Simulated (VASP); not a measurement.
TeI6: relaxation of cell and atoms with PBE

TeI6:

```
CELL_PARAMETERS angstrom
6.74199 0.00000 0.00000
0.00000 6.74199 0.00000
0.00000 0.00000 6.74199
ATOMIC_POSITIONS crystal
Te 0.50000 0.50000 0.50000
I 0.00000 0.50000 0.50000
I 0.50000 0.00000 0.50000
I 0.50000 0.50000 0.00000
I 0.50000 0.00000 0.00000
I 0.00000 0.50000 0.00000
I 0.00000 0.00000 0.50000
```

The cell was generated, and may not be a known phase.

```json
{
 "Program": "VASP 6.6.1",
 "Task": "relaxation of cell and atoms",
 "Functional": "PBE",
 "Potentials or basis": "VASP PAW PBE potentials, release 64 (Te, I)",
 "Cutoff": "600 eV",
 "k mesh": "4 × 4 × 4",
 "Occupations": "gaussian, width 0.1 eV",
 "Spin": "no spin polarisation",
 "Dipole correction": "no",
 "Further INCAR settings": "ALGO = Normal; EDIFF = 1e-06; IBRION = 2; EDIFFG = -0.04; NSW = 90; ISIF = 3"
}
```

```json
{
 "Relaxed volume": "42.34 Å³/atom",
 "Relaxed cell": "a = 6.667 Å, b = 6.667 Å, c = 6.667 Å, α = 90.00°, β = 90.00°, γ = 90.00°",
 "Space group after relaxing (to 0.1 Å)": "Pm-3m (No. 221)",
 "Energy gained by relaxing": "4.4 meV/atom",
 "Ionic steps": "2",
 "Pressure after relaxing": "-0.1 GPa"
}
```

Step by step:
```csv
step,energy change (eV),largest force (eV/Å),pressure (GPa),volume (Å³)
1,0.0000,0.0000,-0.84,306.45
2,-0.0305,0.0000,-0.11,296.40
```

Final structure:
```
CELL_PARAMETERS angstrom
6.66746 0.00000 0.00000
0.00000 6.66746 0.00000
0.00000 0.00000 6.66746
ATOMIC_POSITIONS crystal
Te 0.50000 0.50000 0.50000
I 0.00000 0.50000 0.50000
I 0.50000 0.00000 0.50000
I 0.50000 0.50000 0.00000
I 0.50000 0.00000 0.00000
I 0.00000 0.50000 0.00000
I 0.00000 0.00000 0.50000
```

Levels at points of the mesh, in eV from the Fermi level:
| k point | band 22 | band 23 | band 24 | band 25 | band 26 | band 27 |
| --- | --- | --- | --- | --- | --- | --- |
| (0.00, 0.00, 0.00) | 0.58 | 1.03 | 1.03 | 1.03 | 1.80 | 1.80 |
| (0.50, 0.00, 0.00) | -0.72 | 0.71 | 0.71 | 0.98 | 0.98 | 1.61 |
| (0.50, 0.50, 0.00) | -1.37 | -1.18 | -1.18 | -0.73 | 0.96 | 0.96 |
| (0.50, 0.50, 0.50) | -1.76 | -1.76 | -1.51 | -1.51 | -1.51 | -0.93 |

It took 5 min on 1 thread of Intel(R) Xeon(R) 6975P-C (Granite Rapids) (shared host), peak memory 0.44 GiB.

Caveat: the highest band isn't always empty, so the run may have too few bands; spin-orbit coupling is left out, which moves the levels of the heavy elements.

A second look at the settings:

There is a warning in the output of the VASP run above:

```
Your highest band is occupied at some k-points! Unless you are
performing a calculation for an insulator or semiconductor, without
unoccupied bands, you have included TOO FEW BANDS!! Please increase
the parameter NBANDS in file INCAR to ensure that the highest band
is unoccupied at all k-points. It is always recommended to include
a few unoccupied bands to accelerate the convergence of
molecular-dynamics runs (even for insulators or semiconductors),
since the presence of unoccupied bands improves wavefunction
prediction and helps to suppress 'band-crossings'.
```

With 28 bands the highest one wasn't always empty. A run without an empty band can't tell whether further states should be occupied, and if they should, its results are off.

So the calculation was run again with this line in the INCAR, all else as before:

```
NBANDS = 40
```

The warning no longer appears.

|  | first run | second run |
| --- | --- | --- |
| relaxed volume per atom (Å³) | 42.34 | 42.34 |
| relaxed length of the first cell vector (Å) | 6.667 | 6.667 |

Here the values hardly move, which could only be known by checking.

Both runs used VASP 6.6.1, the later one in a build with local bug fixes. The second took 159 s on one core of an Intel Xeon 6975P-C, on a shared host.

Launch command:

```sh
cat potpaw_PBE.64/Te/POTCAR potpaw_PBE.64/I/POTCAR > POTCAR
mpirun -np 1 vasp_std > vasp.out
```
